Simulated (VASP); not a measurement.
# In2Ge (P-3m1) in VASP: a series of runs

In2Ge is run at these levels: PBE; tasks: relaxation of cell and atoms, single point.

Program: VASP 6.6.1. These are calculated values, not measurements. Logs are shortened: lines on timing, memory, paths and dates and some standing lists are left out, and cuts for length are marked.

## (1) The cell of the first run

The structure is trigonal, space group P-3m1 (No. 164). The conventional cell has a = 3.219 Å, b = 3.219 Å, c = 7.884 Å, α = 90.00°, β = 90.00°, γ = 120.00°. In (site symmetry 3m) has 3 Ge at 3.22 Å and 9 In at 3.22 Å within 4.2 Å. Within 4.2 Å of Ge (site symmetry -3m) lie 6 In at 3.22 Å and 6 Ge at 3.22 Å.

## (2) Relaxation of cell and atoms, PBE

INCAR

```
SYSTEM = In2Ge
ALGO = Normal
EDIFF = 1E-6
EDIFFG = -0.04
ENCUT = 600
GGA = PE
IBRION = 2
ISIF = 3
ISMEAR = 0
LASPH = .True.
LCHARG = .False.
LREAL = .False.
LWAVE = .False.
NELM = 100
NSW = 90
PREC = Accurate
SIGMA = 0.1
```

KPOINTS

```
k-points
0
Gamma
  6 6 2
  0 0 0
```

POSCAR

```
In2Ge
1.0
    3.2186027600      0.0000000000      0.0000000000
   -1.6093013800      2.7873917500      0.0000000000
    0.0000000000      0.0000000000      7.8839344400
In Ge
2 1
Direct
    0.3333333300      0.6666666700      0.6666666700
    0.6666666700      0.3333333300      0.3333333300
    0.0000000000      0.0000000000      0.0000000000
```

Potentials or basis: VASP PAW PBE potentials, release 64 (In_d, Ge_d).

Launch:

```bash
> cat potpaw_PBE.64/In_d/POTCAR potpaw_PBE.64/Ge_d/POTCAR > POTCAR
> mpirun -np 1 vasp_std > vasp.out
```

OUTCAR:

```text
SYSTEM = In2Ge
   EDIFF = 1E-6
   EDIFFG = -0.04
   ENCUT = 600
   GGA = PE
   IBRION = 2
   ISIF = 3
   ISMEAR = 0
   LASPH = .True.
   LREAL = .False.
   NELM = 100
   NSW = 90
   PREC = Accurate

 ion  position               nearest neighbor table
   1  0.333  0.667  0.667-   3 3.22   3 3.22   3 3.22   2 3.22   2 3.22   2 3.22
   2  0.667  0.333  0.333-   3 3.22   3 3.22   3 3.22   1 3.22   1 3.22   1 3.22
   3  0.000  0.000  0.000-   1 3.22   2 3.22   1 3.22   2 3.22   2 3.22   1 3.22

  LATTYP: Found a hexagonal cell.
 ALAT       =     3.2186027600
 C/A-ratio  =     2.4494897407

  Lattice vectors:

 A1 = (   3.2186027600,   0.0000000000,   0.0000000000)
 A2 = (  -1.6093013800,   2.7873917500,   0.0000000000)
 A3 = (   0.0000000000,   0.0000000000,   7.8839344400)

Analysis of symmetry for initial positions (statically):
=====================================================================
 Subroutine PRICEL returns:
 Original cell was already a primitive cell.

 Routine SETGRP: Setting up the symmetry group for a
 hexagonal supercell.

 Subroutine GETGRP returns: Found 12 space group operations
 (whereof 12 operations were pure point group operations)
 out of a pool of 24 trial point group operations.

The static configuration has the point symmetry D_3d.

Analysis of symmetry for dynamics (positions and initial velocities):
=====================================================================
 Subroutine PRICEL returns:
 Original cell was already a primitive cell.

 Routine SETGRP: Setting up the symmetry group for a
 hexagonal supercell.

 Subroutine GETGRP returns: Found 12 space group operations
 (whereof 12 operations were pure point group operations)
 out of a pool of 24 trial point group operations.

The dynamic configuration has the point symmetry D_3d.

 Subroutine INISYM returns: Found 12 space group operations
 (whereof 12 operations are pure point group operations),
 and found     1 'primitive' translations

----------------------------------------------------------------------------------------

                                     Primitive cell

  volume of cell :      70.7308

  direct lattice vectors                    reciprocal lattice vectors
     3.218602760  0.000000000  0.000000000     0.310693824  0.179379163  0.000000000
    -1.609301380  2.787391750  0.000000000     0.000000000  0.358758327  0.000000000
     0.000000000  0.000000000  7.883934440     0.000000000  0.000000000  0.126840223

  length of vectors
     3.218602760  3.218602756  7.883934440     0.358758326  0.358758327  0.126840223

  position of ions in fractional coordinates (direct lattice)
     0.333333330  0.666666670  0.666666670
     0.666666670  0.333333330  0.333333330
     0.000000000  0.000000000  0.000000000

  ion indices of the primitive-cell ions
   primitive index   ion index
                 1           1
                 2           2
                 3           3

----------------------------------------------------------------------------------------

 KPOINTS: k-points

Automatic generation of k-mesh.
 Grid dimensions read from file:
 generate k-points for:    6    6    2

 Generating k-lattice:

  Cartesian coordinates                     Fractional coordinates (reciprocal lattice)
     0.051782304  0.029896527  0.000000000     0.166666667  0.000000000  0.000000000
     0.000000000  0.059793054  0.000000000     0.000000000  0.166666667  0.000000000
     0.000000000  0.000000000  0.063420111     0.000000000  0.000000000  0.500000000

  Length of vectors
     0.059793054  0.059793054  0.063420111

  Shift w.r.t. Gamma in fractional coordinates (k-lattice)
     0.000000000  0.000000000  0.000000000

 Subroutine IBZKPT returns following result:
 ===========================================

 Found     14 irreducible k-points:

 Following reciprocal coordinates:
            Coordinates               Weight
  0.000000  0.000000  0.000000      1.000000
  0.166667  0.000000  0.000000      6.000000
  0.333333  0.000000  0.000000      6.000000
  0.500000  0.000000  0.000000      3.000000
  0.166667  0.166667  0.000000      6.000000
  0.333333  0.166667  0.000000     12.000000
  0.333333  0.333333  0.000000      2.000000
  0.000000  0.000000  0.500000      1.000000
  0.166667  0.000000  0.500000      6.000000
  0.333333  0.000000  0.500000      6.000000
  0.500000  0.000000  0.500000      3.000000
  0.166667  0.166667  0.500000      6.000000
  0.333333  0.166667  0.500000     12.000000
  0.333333  0.333333  0.500000      2.000000
   k-points           NKPTS =     14   k-points in BZ     NKDIM =     14   number of bands    NBANDS=     24
   number of dos      NEDOS =    301   number of ions     NIONS =      3
   total plane-waves  NPLWV =  50176
   dimension x,y,z NGX =    28 NGY =   28 NGZ =   64
   dimension x,y,z NGXF=    56 NGYF=   56 NGZF=  128
   ions per type =               2   1
   NGX,Y,Z   is equivalent  to a cutoff of  14.46, 14.46, 13.50 a.u.
   NGXF,Y,Z  is equivalent  to a cutoff of  28.92, 28.92, 26.99 a.u.
 SYSTEM =  In2Ge
   PREC   = accura    normal or accurate (medium, high low for compatibility)
   ISTART =      0    job   : 0-new  1-cont  2-samecut
   ICHARG =      2    charge: 1-file 2-atom 10-const
   ISPIN  =      1    spin polarized calculation?
   LNONCOLLINEAR =      F non collinear calculations
   LSORBIT =      F    spin-orbit coupling
   LASPH  =      T    aspherical Exc in radial PAW
   ENCUT  =  600.0 eV  44.10 Ry    6.64 a.u.   6.43  6.43 15.75*2*pi/ulx,y,z
   NELM   =    100;   NELMIN=  2; NELMDL= -5     # of ELM steps
   EDIFF  = 0.1E-05   stopping-criterion for ELM
   LREAL  =      F    real-space projection
   EDIFFG = -.4E-01   stopping-criterion for IOM
   NSW    =     90    number of steps for IOM
   IBRION =      2    ionic relax: 0-MD 1-quasi-New 2-CG
   NFREE  =      1    steps in history (QN), initial steepest desc. (CG)
   ISIF   =      3    stress and relaxation
   ISYM   =      2    0-nonsym 1-usesym 2-fastsym
   POTIM  = 0.5000    time-step for ionic-motion
   TEBEG  =    0.0;   TEEND  =   0.0 temperature during run
   PSTRESS=    0.0 pullay stress
   NELECT =      40.0000    total number of electrons
   NUPDOWN=      -1.0000    fix difference up-down
   EMIN   =  10.00;   EMAX   =-10.00  energy-range for DOS
   EFERMI =   0.00;   METHOD = LEGACY
   ISMEAR =     0;   SIGMA  =   0.10  broadening in eV -4-tet -1-fermi 0-gaus
   EFERMI_NEDOS =   21; number of points for ismear=-14 and -15
   IALGO  =     38    algorithm
   IMIX   =      4    mixing-type and parameters
     AMIX     =   0.40;   BMIX     =  1.00
     AMIX_MAG =   1.60;   BMIX_MAG =  1.00
  volume/ion in A,a.u.               =      23.58       159.10
  Fermi-wavevector in a.u.,A,eV,Ry     =   1.353813  2.558336 24.936891  1.832810
  Thomas-Fermi vector in A             =   2.481037
   LORBIT       =      0    0 simple, 1 ext, 2 COOP (PROOUT), +10 PAW based schemes
   GGA     = PE    functional components
   LHFCALC =     F    Hartree Fock is set to
   AEXX    =    0.0000 exact exchange contribution
   IVDW    =     0    specifies the selected vdW correction
   LEPSILON=     F    determine dielectric tensor
   LRPA    =     F    only Hartree local field effects (RPA)
 conjugate gradient relaxation of ions
 non-spin polarized calculation
 Gauss-broadening in eV      SIGMA  =   0.10
  energy-cutoff  :      600.00
  volume of cell :       70.73
 maximum number of plane-waves:      2382
 NGX is ok and might be reduce to    28
   NGX = 13   NGY = 13   NGZ = 31

--------------------------------------- Ionic step        1  -------------------------------------------

 number of electron      40.0000000 magnetization

 Free energy of the ion-electron system (eV)
  ---------------------------------------------------
  ext. energy  EPLUGINS =         0.00000000
  ---------------------------------------------------
  free energy    TOTEN  =        -8.91111890 eV

  energy without entropy =       -8.90337506  energy(sigma->0) =       -8.90724698

------------------------ aborting loop because EDIFF is reached ----------------------------------------

  FORCE on cell =-STRESS in cart. coord.  units (eV):
  Direction    XX          YY          ZZ          XY          YZ          ZX
  --------------------------------------------------------------------------------------
  -------------------------------------------------------------------------------------
  Total        1.6245180      1.6245180     -0.0236012      0.0000000      0.0000000      0.0000000
  in kB       36.7982124     36.7982122     -0.5346095      0.0000000      0.0000000      0.0000000
  external PRESSURE =      24.3539383 kB  Pullay stress =       0.0000000 kB

 VOLUME and BASIS-vectors are now :
 -----------------------------------------------------------------------------
  energy-cutoff  :      600.00
  volume of cell :       70.73
      direct lattice vectors                 reciprocal lattice vectors
     3.218602760  0.000000000  0.000000000     0.310693824  0.179379163  0.000000000
    -1.609301380  2.787391750  0.000000000     0.000000000  0.358758327  0.000000000
     0.000000000  0.000000000  7.883934440     0.000000000  0.000000000  0.126840223

 POSITION                                       TOTAL-FORCE (eV/Angst)
 -----------------------------------------------------------------------------------
     -0.00000      1.85826      5.25596        -0.000000      0.000000      0.532072
      1.60930      0.92913      2.62798         0.000000     -0.000000     -0.532072
      0.00000      0.00000      0.00000         0.000000      0.000000      0.000000
 -----------------------------------------------------------------------------------
    total drift:                                0.000000      0.000000      0.000000

  FREE ENERGIE OF THE ION-ELECTRON SYSTEM (eV)
  ---------------------------------------------------
  free  energy   TOTEN  =        -8.9111189033 eV
[... 239 lines left out ...]
 VOLUME and BASIS-vectors are now :
 -----------------------------------------------------------------------------
  energy-cutoff  :      600.00
  volume of cell :       75.78
      direct lattice vectors                 reciprocal lattice vectors
     3.460158057  0.000000000  0.000000000     0.289004139  0.166856618  0.000000000
    -1.730079029  2.996584773 -0.000000000     0.000000000  0.333713236  0.000000000
    -0.000000000 -0.000000000  7.308766609     0.000000000  0.000000000  0.136821991

 POSITION                                       TOTAL-FORCE (eV/Angst)
 -----------------------------------------------------------------------------------
     -0.00000      1.99772      4.99476         0.000000      0.000000     -0.008132
      1.73008      0.99886      2.31400        -0.000000     -0.000000      0.008132
      0.00000      0.00000      0.00000         0.000000     -0.000000      0.000000
 -----------------------------------------------------------------------------------
    total drift:                                0.000000      0.000000     -0.000000

  FREE ENERGIE OF THE ION-ELECTRON SYSTEM (eV)
  ---------------------------------------------------
  free  energy   TOTEN  =        -9.1109711043 eV

  energy  without entropy=       -9.1002147705  energy(sigma->0) =       -9.10559294

--------------------------------------- Ionic step        9  -------------------------------------------

 number of electron      39.9999998 magnetization

 Free energy of the ion-electron system (eV)
  ---------------------------------------------------
  ext. energy  EPLUGINS =         0.00000000
  ---------------------------------------------------
  free energy    TOTEN  =        -9.11204845 eV

  energy without entropy =       -9.10027509  energy(sigma->0) =       -9.10616177

 E-fermi :   6.7833     XC(G=0): -10.2778

 val. band max:        6.7318245929   @ k =   0.3333   0.1667   0.5000
 cond. band min:       6.8240903245   @ k =   0.3333   0.0000   0.5000
 fundamental gap:      0.0922657316
 Fermi energy:         6.7833293633

 k-point     1 :       0.0000    0.0000    0.0000
  band No.  band energies     occupation
      1     -18.0120      2.00000
      2     -18.0120      2.00000
      3     -18.0010      2.00000
      4     -17.9939      2.00000
      5     -17.9939      2.00000
      6      -7.8708      2.00000
[... 16 lines left out ...]
     23      14.1513      0.00000
     24      14.1513      0.00000

 k-point     2 :       0.1667    0.0000    0.0000
  band No.  band energies     occupation
      1     -18.0130      2.00000
      2     -18.0065      2.00000
      3     -17.9977      2.00000
      4     -17.9966      2.00000
      5     -17.9944      2.00000
      6      -7.8950      2.00000
[... 353 lines left out ...]
 VOLUME and BASIS-vectors are now :
 -----------------------------------------------------------------------------
  energy-cutoff  :      600.00
  volume of cell :       75.05
      direct lattice vectors                 reciprocal lattice vectors
     3.444001844  0.000000000  0.000000000     0.290359891  0.167639362  0.000000000
    -1.722000922  2.982593082 -0.000000000    -0.000000000  0.335278723  0.000000000
    -0.000000000 -0.000000000  7.306223960    -0.000000000  0.000000000  0.136869607

 POSITION                                       TOTAL-FORCE (eV/Angst)
 -----------------------------------------------------------------------------------
     -0.00000      1.98840      4.99069         0.000000      0.000000     -0.004376
      1.72200      0.99420      2.31554        -0.000000     -0.000000      0.004376
     -1.72200      2.98259      7.30622        -0.000000     -0.000000      0.000000
 -----------------------------------------------------------------------------------
    total drift:                                0.000000      0.000000      0.000000

  FREE ENERGIE OF THE ION-ELECTRON SYSTEM (eV)
  ---------------------------------------------------
  free  energy   TOTEN  =        -9.1120484474 eV

  energy  without entropy=       -9.1002750861  energy(sigma->0) =       -9.10616177

 reached required accuracy - stopping structural energy minimisation
```

Run time: 3.8 min. Hardware: 1 thread of Intel Xeon 8259CL, shared host; peak memory 0.24 GiB.

What came out:

```
Free energy                           : -9.1120 eV
Relaxed volume                        : 25.02 Å³/atom
Relaxed cell                          : a = 3.444 Å, b = 3.444 Å, c = 7.306 Å, α = 90.00°, β = 90.00°, γ = 120.00°
Space group after relaxing (to 0.1 Å) : P-3m1 (No. 164)
Energy gained by relaxing             : 67.0 meV/atom
Ionic steps                           : 9
Pressure after relaxing               : 0.0 GPa
Largest force after relaxing          : 0.004 eV/Å
```

Forces in eV/Å, atoms in the order of the input:
```
In   0.000  0.000 -0.004
In   0.000  0.000  0.004
Ge   0.000  0.000  0.000
```

Step by step:
```tsv
step	energy change (eV)	largest force (eV/Å)	pressure (GPa)	volume (Å³)
1	0.0000	0.5321	2.44	70.73
2	-0.0750	0.4545	-0.25	74.45
3	-0.0943	0.4123	-1.77	77.28
4	-0.1576	0.3098	-1.25	76.73
5	-0.1980	0.0688	-0.56	75.99
6	-0.1986	0.0537	-0.20	75.65
7	-0.1999	0.0055	-0.42	75.82
8	-0.1999	0.0081	-0.36	75.78
9	-0.2009	0.0044	0.02	75.05
```

Final structure:
```
CELL_PARAMETERS angstrom
3.44400 0.00000 0.00000
-1.72200 2.98259 0.00000
0.00000 0.00000 7.30622
ATOMIC_POSITIONS crystal
In 0.33333 0.66667 0.68307
In 0.66667 0.33333 0.31693
Ge 0.00000 0.00000 0.00000
```

Caveat: the k points lie up to 0.43 Å⁻¹ apart in the final cell; the highest band isn't always empty, so the run may have too few bands; spin-orbit coupling is left out, which moves the levels of the heavy elements.

(Part 1 of 2 ends here.)

A second look at the settings:

The output of one of the VASP runs behind these results (In2Ge, PBE, 6×6×2 mesh) holds a warning:

```
Your highest band is occupied at some k-points! Unless you are
performing a calculation for an insulator or semiconductor, without
unoccupied bands, you have included TOO FEW BANDS!! Please increase
the parameter NBANDS in file INCAR to ensure that the highest band
is unoccupied at all k-points. It is always recommended to include
a few unoccupied bands to accelerate the convergence of
molecular-dynamics runs (even for insulators or semiconductors),
since the presence of unoccupied bands improves wavefunction
prediction and helps to suppress 'band-crossings'.
```

With 24 bands the highest one wasn't always empty. A run without an empty band can't tell whether further states should be occupied, and if they should, its results are off.

So the calculation was run again with this line in the INCAR, all else as before:

```
NBANDS = 34
```

The warning no longer appears.

|  | first run | second run |
| --- | --- | --- |
| energy per atom, σ → 0 (eV) | -3.0354 | -3.0354 |
| relaxed volume per atom (Å³) | 25.02 | 24.99 |
| relaxed length of the first cell vector (Å) | 3.444 | 3.443 |
| relaxed length of the third cell vector (Å) | 7.306 | 7.304 |

Here the values hardly move, which could only be known by checking.

Both runs used VASP 6.6.1, the later one in a build with local bug fixes. The second took 124 s on one core of an Intel Xeon 6975P-C, on a shared host.
